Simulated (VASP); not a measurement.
# Mg3H8 (P-6m2) in VASP: relaxation of cell and atoms with PBE

Aim: the relaxation of cell and atoms of Mg3H8 with PBE.

Program: VASP 6.6.1. These are calculated values, not measurements. Logs are shortened: lines on timing, memory, paths and dates and some standing lists are left out, and cuts for length are marked.

## 1. The cell of the first run

The structure is hexagonal, space group P-6m2 (No. 187). Conventional cell: a = 4.806 Å, b = 4.806 Å, c = 5.775 Å, α = 90.00°, β = 90.00°, γ = 120.00°. Within 1.9 Å of Mg (site symmetry 3m) lie 5 H at 1.41 to 1.74 Å. Within 3.5 Å of Mg (site symmetry -6m2) lie 18 H at 2.51 to 3.45 Å and 6 Mg at 3.14 Å. Within 1.4 Å of H (site symmetry mm2) lie 1 H at 1.01 Å. Within 1.5 Å of H (site symmetry -6m2) lie 3 H at 1.01 Å and 2 Mg at 1.41 Å. H (site symmetry mm2) has 2 H at 1.17 Å within 1.6 Å. H (site symmetry -6m2) has 2 Mg at 1.48 Å within 2.0 Å.

The cell was built from a structure type or drawn by symmetry, and may not be a known phase.

## 2. Relaxation of cell and atoms, PBE

INCAR

```
SYSTEM = Mg3H8
PREC = Accurate
ENCUT = 600
EDIFF = 1E-7
ISMEAR = 0
SIGMA = 0.1
LREAL = .FALSE.
LASPH = .TRUE.
NELM = 120
ALGO = Normal
ISIF = 3
LWAVE = .FALSE.
LCHARG = .FALSE.
GGA = PE
IBRION = 2
NSW = 90
EDIFFG = -0.04
GGA_COMPAT = .FALSE.
NELMIN = 4
```

KPOINTS

```
regular mesh
0
G
  6 6 4
  0 0 0
```

POSCAR

```
Mg3H8
1.0
    4.8060284400      0.0000000000      0.0000000000
   -2.4030142200      4.1621427200      0.0000000000
    0.0000000000      0.0000000000      5.7753558800
Mg H
3 8
Direct
    0.3333333300      0.6666666700      0.7445032700
    0.3333333300      0.6666666700      0.2554967300
    0.6666666700      0.3333333300      0.0000000000
    0.4547490800      0.5452509200      0.5000000000
    0.4547490800      0.9094981500      0.5000000000
    0.0905018500      0.5452509200      0.5000000000
    0.3333333300      0.6666666700      0.5000000000
    0.0812519200      0.9187480800      0.0000000000
    0.0812519200      0.1625038400      0.0000000000
    0.8374961600      0.9187480800      0.0000000000
    0.3333333300      0.6666666700      0.0000000000
```

Potentials or basis: VASP PAW PBE potentials, release 64 (Mg_sv, H).

On the command line:

```bash
$ cat potpaw_PBE.64/Mg_sv/POTCAR potpaw_PBE.64/H/POTCAR > POTCAR
$ mpirun -np 1 vasp_std > vasp.out
```

OUTCAR:

```text
SYSTEM = Mg3H8
   PREC = Accurate
   ENCUT = 600
   EDIFF = 1E-7
   ISMEAR = 0
   LREAL = .FALSE.
   LASPH = .TRUE.
   NELM = 120
   ISIF = 3
   GGA = PE
   IBRION = 2
   NSW = 90
   EDIFFG = -0.04
   NELMIN = 4

 ion  position               nearest neighbor table
   1  0.333  0.667  0.745-   7 1.41  11 1.48
   2  0.333  0.667  0.255-   7 1.41  11 1.48
   3  0.667  0.333  0.000-
   4  0.455  0.545  0.500-
   5  0.455  0.909  0.500-
   6  0.091  0.545  0.500-
   7  0.333  0.667  0.500-   1 1.41   2 1.41
   8  0.081  0.919  0.000-
   9  0.081  0.163  0.000-
  10  0.837  0.919  0.000-
  11  0.333  0.667  0.000-   1 1.48   2 1.48

  LATTYP: Found a hexagonal cell.
 ALAT       =     4.8060284400
 C/A-ratio  =     1.2016899093

  Lattice vectors:

 A1 = (   4.8060284400,   0.0000000000,   0.0000000000)
 A2 = (  -2.4030142200,   4.1621427200,   0.0000000000)
 A3 = (   0.0000000000,   0.0000000000,   5.7753558800)

Analysis of symmetry for initial positions (statically):
=====================================================================
 Subroutine PRICEL returns:
 Original cell was already a primitive cell.

 Routine SETGRP: Setting up the symmetry group for a
 hexagonal supercell.

 Subroutine GETGRP returns: Found 12 space group operations
 (whereof 12 operations were pure point group operations)
 out of a pool of 24 trial point group operations.

The static configuration has the point symmetry D_3h.

Analysis of symmetry for dynamics (positions and initial velocities):
=====================================================================
 Subroutine PRICEL returns:
 Original cell was already a primitive cell.

 Routine SETGRP: Setting up the symmetry group for a
 hexagonal supercell.

 Subroutine GETGRP returns: Found 12 space group operations
 (whereof 12 operations were pure point group operations)
 out of a pool of 24 trial point group operations.

The dynamic configuration has the point symmetry D_3h.

 Subroutine INISYM returns: Found 12 space group operations
 (whereof 12 operations are pure point group operations),
 and found     1 'primitive' translations

----------------------------------------------------------------------------------------

                                     Primitive cell

  volume of cell :     115.5266

  direct lattice vectors                    reciprocal lattice vectors
     4.806028440  0.000000000  0.000000000     0.208072010  0.120130431  0.000000000
    -2.403014220  4.162142720  0.000000000     0.000000000  0.240260863  0.000000000
     0.000000000  0.000000000  5.775355880     0.000000000  0.000000000  0.173149503

  length of vectors
     4.806028440  4.806028440  5.775355880     0.240260863  0.240260863  0.173149503

  position of ions in fractional coordinates (direct lattice)
     0.333333330  0.666666670  0.744503270
     0.333333330  0.666666670  0.255496730
     0.666666670  0.333333330  0.000000000
     0.454749080  0.545250920  0.500000000
     0.454749080  0.909498150  0.500000000
     0.090501850  0.545250920  0.500000000
     0.333333330  0.666666670  0.500000000
     0.081251920  0.918748080  0.000000000
     0.081251920  0.162503840  0.000000000
     0.837496160  0.918748080  0.000000000
     0.333333330  0.666666670  0.000000000

  ion indices of the primitive-cell ions
   primitive index   ion index
                 1           1
                 2           2
                 3           3
                 4           4
                 5           5
                 6           6
                 7           7
                 8           8
                 9           9
                10          10
                11          11

----------------------------------------------------------------------------------------

 KPOINTS: regular mesh

Automatic generation of k-mesh.
 Grid dimensions read from file:
 generate k-points for:    6    6    4

 Generating k-lattice:

  Cartesian coordinates                     Fractional coordinates (reciprocal lattice)
     0.034678668  0.020021739  0.000000000     0.166666667  0.000000000  0.000000000
     0.000000000  0.040043477  0.000000000     0.000000000  0.166666667  0.000000000
     0.000000000  0.000000000  0.043287376     0.000000000  0.000000000  0.250000000

  Length of vectors
     0.040043477  0.040043477  0.043287376

  Shift w.r.t. Gamma in fractional coordinates (k-lattice)
     0.000000000  0.000000000  0.000000000

 Subroutine IBZKPT returns following result:
 ===========================================

 Found     21 irreducible k-points:

 Following reciprocal coordinates:
            Coordinates               Weight
  0.000000  0.000000  0.000000      1.000000
  0.166667  0.000000  0.000000      6.000000
  0.333333  0.000000  0.000000      6.000000
  0.500000  0.000000  0.000000      3.000000
  0.166667  0.166667  0.000000      6.000000
  0.333333  0.166667  0.000000     12.000000
[... 13 lines left out ...]
  0.333333  0.166667  0.500000     12.000000
  0.333333  0.333333  0.500000      2.000000
   k-points           NKPTS =     21   k-points in BZ     NKDIM =     21   number of bands    NBANDS=     25
   number of dos      NEDOS =    301   number of ions     NIONS =     11
   total plane-waves  NPLWV =  76800
   dimension x,y,z NGX =    40 NGY =   40 NGZ =   48
   dimension x,y,z NGXF=    80 NGYF=   80 NGZF=   96
   ions per type =               3   8
   NGX,Y,Z   is equivalent  to a cutoff of  13.84, 13.84, 13.82 a.u.
   NGXF,Y,Z  is equivalent  to a cutoff of  27.67, 27.67, 27.63 a.u.
 SYSTEM =  Mg3H8
   PREC   = accura    normal or accurate (medium, high low for compatibility)
   ISTART =      0    job   : 0-new  1-cont  2-samecut
   ICHARG =      2    charge: 1-file 2-atom 10-const
   ISPIN  =      1    spin polarized calculation?
   LNONCOLLINEAR =      F non collinear calculations
   LSORBIT =      F    spin-orbit coupling
   LASPH  =      T    aspherical Exc in radial PAW
   ENCUT  =  600.0 eV  44.10 Ry    6.64 a.u.   9.60  9.60 11.53*2*pi/ulx,y,z
   NELM   =    120;   NELMIN=  4; NELMDL= -5     # of ELM steps
   EDIFF  = 0.1E-06   stopping-criterion for ELM
   LREAL  =      F    real-space projection
   EDIFFG = -.4E-01   stopping-criterion for IOM
   NSW    =     90    number of steps for IOM
   IBRION =      2    ionic relax: 0-MD 1-quasi-New 2-CG
   NFREE  =      1    steps in history (QN), initial steepest desc. (CG)
   ISIF   =      3    stress and relaxation
   ISYM   =      2    0-nonsym 1-usesym 2-fastsym
   POTIM  = 0.5000    time-step for ionic-motion
   TEBEG  =    0.0;   TEEND  =   0.0 temperature during run
   PSTRESS=    0.0 pullay stress
   NELECT =      38.0000    total number of electrons
   NUPDOWN=      -1.0000    fix difference up-down
   EMIN   =  10.00;   EMAX   =-10.00  energy-range for DOS
   EFERMI =   0.00;   METHOD = LEGACY
   ISMEAR =     0;   SIGMA  =   0.10  broadening in eV -4-tet -1-fermi 0-gaus
   EFERMI_NEDOS =   21; number of points for ismear=-14 and -15
   IALGO  =     38    algorithm
   IMIX   =      4    mixing-type and parameters
     AMIX     =   0.40;   BMIX     =  1.00
     AMIX_MAG =   1.60;   BMIX_MAG =  1.00
  volume/ion in A,a.u.               =      10.50        70.87
  Fermi-wavevector in a.u.,A,eV,Ry     =   1.130079  2.135539 17.375698  1.277078
  Thomas-Fermi vector in A             =   2.266774
   LORBIT       =      0    0 simple, 1 ext, 2 COOP (PROOUT), +10 PAW based schemes
   GGA     = PE    functional components
   LHFCALC =     F    Hartree Fock is set to
   AEXX    =    0.0000 exact exchange contribution
   IVDW    =     0    specifies the selected vdW correction
   LEPSILON=     F    determine dielectric tensor
   LRPA    =     F    only Hartree local field effects (RPA)
 conjugate gradient relaxation of ions
 non-spin polarized calculation
 Gauss-broadening in eV      SIGMA  =   0.10
  energy-cutoff  :      600.00
  volume of cell :      115.53
 maximum number of plane-waves:      3876
 NGX is ok and might be reduce to    40
   NGX = 19   NGY = 19   NGZ = 23

--------------------------------------- Ionic step        1  -------------------------------------------

 number of electron      37.9999987 magnetization

 Free energy of the ion-electron system (eV)
  ---------------------------------------------------
  ext. energy  EPLUGINS =         0.00000000
  ---------------------------------------------------
  free energy    TOTEN  =       -20.49061329 eV

  energy without entropy =      -20.46673929  energy(sigma->0) =      -20.47867629

------------------------ aborting loop because EDIFF is reached ----------------------------------------

  FORCE on cell =-STRESS in cart. coord.  units (eV):
  Direction    XX          YY          ZZ          XY          YZ          ZX
  --------------------------------------------------------------------------------------
  -------------------------------------------------------------------------------------
  Total        4.6973243      4.6973243     25.2208596     -0.0000000      0.0000000      0.0000000
  in kB       65.1446979     65.1446979    349.7747151     -0.0000000      0.0000000      0.0000000
  external PRESSURE =     160.0213703 kB  Pullay stress =       0.0000000 kB
[... 116 lines left out ...]
  FREE ENERGIE OF THE ION-ELECTRON SYSTEM (eV)
  ---------------------------------------------------
  free  energy   TOTEN  =       -22.7020956321 eV

  energy  without entropy=      -22.6766477418  energy(sigma->0) =      -22.68937169

 E-fermi :  -0.0586     XC(G=0):  -7.4298

 val. band max:       -0.1509642843   @ k =   0.3333   0.1667   0.0000
 cond. band min:      -0.0291799027   @ k =   0.5000   0.0000   0.0000
 fundamental gap:      0.1217843816
 Fermi energy:        -0.0585564424

 k-point     1 :       0.0000    0.0000    0.0000
  band No.  band energies     occupation
      1     -76.6860      2.00000
      2     -76.3387      2.00000
      3     -76.3372      2.00000
      4     -43.4704      2.00000
      5     -43.4636      2.00000
      6     -43.4636      2.00000
[... 577 lines left out ...]
     24       2.8456      0.00000
     25       2.9172      0.00000

[... ionic steps 4 to 27 ...]

--------------------------------------- Ionic step       28  -------------------------------------------

 number of electron      37.9999982 magnetization

------------------------ aborting loop because EDIFF is reached ----------------------------------------

  FORCE on cell =-STRESS in cart. coord.  units (eV):
  Direction    XX          YY          ZZ          XY          YZ          ZX
  --------------------------------------------------------------------------------------
  -------------------------------------------------------------------------------------
  Total       -0.0401244     -0.0401244      0.0763356      0.0000000      0.0000000      0.0000000
  in kB       -0.5623998     -0.5623998      1.0699510      0.0000000      0.0000000      0.0000000
  external PRESSURE =      -0.0182829 kB  Pullay stress =       0.0000000 kB
[... 75 lines left out ...]
  energy  without entropy=      -24.4251305944  energy(sigma->0) =      -24.42910408

--------------------------------------- Ionic step       30  -------------------------------------------

 number of electron      37.9999977 magnetization

 Free energy of the ion-electron system (eV)
  ---------------------------------------------------
  ext. energy  EPLUGINS =         0.00000000
  ---------------------------------------------------
  free energy    TOTEN  =       -24.43365873 eV

  energy without entropy =      -24.42591082  energy(sigma->0) =      -24.42978477

 E-fermi :   0.7195     XC(G=0):  -8.2005

 val. band max:        0.6396070586   @ k =   0.0000   0.0000   0.0000
 cond. band min:       0.7511785355   @ k =   0.1667   0.0000   0.2500
 fundamental gap:      0.1115714769
 Fermi energy:         0.7194733940

 k-point     1 :       0.0000    0.0000    0.0000
  band No.  band energies     occupation
      1     -76.0632      2.00000
      2     -75.2402      2.00000
      3     -75.2378      2.00000
      4     -42.8406      2.00000
      5     -42.8406      2.00000
      6     -42.8352      2.00000
[... 615 lines left out ...]
  FREE ENERGIE OF THE ION-ELECTRON SYSTEM (eV)
  ---------------------------------------------------
  free  energy   TOTEN  =       -24.4336587257 eV

  energy  without entropy=      -24.4259108194  energy(sigma->0) =      -24.42978477

 reached required accuracy - stopping structural energy minimisation
```

It took 17 min on 1 thread of Intel Xeon 6975P-C (Granite Rapids), shared host; peak memory 0.3 GiB.

What came out:

- Free energy: -24.4337 eV
- Relaxed volume: 10.40 Å³/atom
- Relaxed cell: a = 4.332 Å, b = 4.332 Å, c = 7.039 Å, α = 90.00°, β = 90.00°, γ = 120.00°
- Space group after relaxing (to 0.1 Å): P-6m2 (No. 187)
- Energy gained by relaxing: 358.5 meV/atom
- Ionic steps: 30
- Pressure after relaxing: -0.1 GPa
- Largest force after relaxing: 0.034 eV/Å
- Band gap on the k mesh: zero (bands 19 and 20 overlap by 1.28 eV)

Forces on the atoms (eV/Å):
```
Mg   0.000  0.000 -0.010
Mg   0.000  0.000  0.010
Mg   0.000  0.000  0.000
H   -0.001  0.001  0.000
H    0.000 -0.002  0.000
H    0.001  0.001  0.000
H    0.000  0.000  0.000
H   -0.029  0.017  0.000
H    0.000 -0.034  0.000
H    0.029  0.017  0.000
H    0.000  0.000  0.000
```

The path:
```tsv
step	energy change (eV)	largest force (eV/Å)	pressure (GPa)	volume (Å³)
1	0.0000	3.0125	16.00	115.53
2	-2.2086	2.5405	2.00	133.65
3	-2.2115	2.8101	0.77	136.10
4	-2.6682	0.7380	-2.85	141.49
5	-2.6824	0.3599	-3.55	142.77
6	-2.8131	0.1349	-2.10	136.94
7	-2.8657	0.7097	-0.58	131.51
8	-2.9649	0.2942	-0.38	127.31
9	-3.0056	0.3724	-0.02	122.82
10	-3.0614	0.3472	-0.10	120.59
11	-3.1529	0.3453	0.00	113.96
12	-3.2471	0.6830	2.06	101.11
13	-3.2966	0.7080	1.96	100.22
14	-3.4437	0.7329	1.97	97.53
15	-3.2257	0.8301	4.51	92.01
16	-3.4921	0.5433	2.27	96.12
17	-3.4980	0.3497	2.56	95.25
18	-3.4990	0.4011	2.49	95.46
19	-3.5441	0.3860	1.69	96.80
20	-3.6341	0.3393	-0.42	100.90
21	-3.6448	0.9475	-3.49	109.37
22	-3.6652	0.6705	-2.32	105.69
23	-3.7039	0.6678	-2.02	106.31
24	-3.8109	0.6535	-1.06	108.16
25	-3.9158	0.4507	1.00	111.76
26	-3.9356	0.1386	0.65	113.01
27	-3.9392	0.1086	0.47	113.79
28	-3.9423	0.0675	0.00	114.31
29	-3.9425	0.0545	-0.15	114.47
30	-3.9430	0.0340	-0.13	114.38
```

Final structure:
```
Mg H
1.0
     4.33174    0.00000    0.00000
    -2.16587    3.75139    0.00000
     0.00000    0.00000    7.03892
Mg H
3 8
Direct
  0.33333 0.66667 0.72844
  0.33333 0.66667 0.27156
  0.66667 0.33333 0.00000
  0.49712 0.50288 0.50000
  0.49712 0.99424 0.50000
  0.00576 0.50288 0.50000
  0.33333 0.66667 0.50000
  0.17372 0.82628 0.00000
  0.17372 0.34744 0.00000
  0.65256 0.82628 0.00000
  0.33333 0.66667 0.00000
```

Caveat: the cutoff is under 1.25 times the usual one of these potentials, so pressure, stress and relaxed cells hold a basis-set (Pulay) error; a cell axis changed by over 15 % at a fixed basis, so the end point is rough.

The «fundamental gap» in VASP's log is the distance between the sampled levels on either side of the Fermi energy, which even a metal has on a finite mesh.

Refining the calculation:

There is a fault in the input of the VASP run above. ENCUT = 600 eV leaves little margin over the default cutoff (ENMAX) of the Mg_sv potential. An incomplete basis shows most in the stress, where it acts as a false pressure (Pulay stress), and so also in a relaxed cell. The usual choice for stresses is about 1.3 times the largest ENMAX.

So the calculation was run again with this line in the INCAR, all else as before:

```
ENCUT = 650
```

|  | first run | second run |
| --- | --- | --- |
| relaxed volume per atom (Å³) | 10.40 | 10.52 |
| relaxed length of the first cell vector (Å) | 4.332 | 4.311 |
| relaxed length of the third cell vector (Å) | 7.039 | 7.189 |

With the change the relaxed volume per atom grows by 0.12 Å³ (1.2 %). As far as this setting goes, the second run's values are the better ones. But the second run ends far from its input cell, whose plane waves it kept, so it should be relaxed again from there. The other settings and the input cell are as before, and weren't tested.

Both runs used VASP 6.6.1, the later one in a build with local bug fixes that don't change this comparison. The second took 24 min on one core of an Intel Xeon 6975P-C, on a shared host.
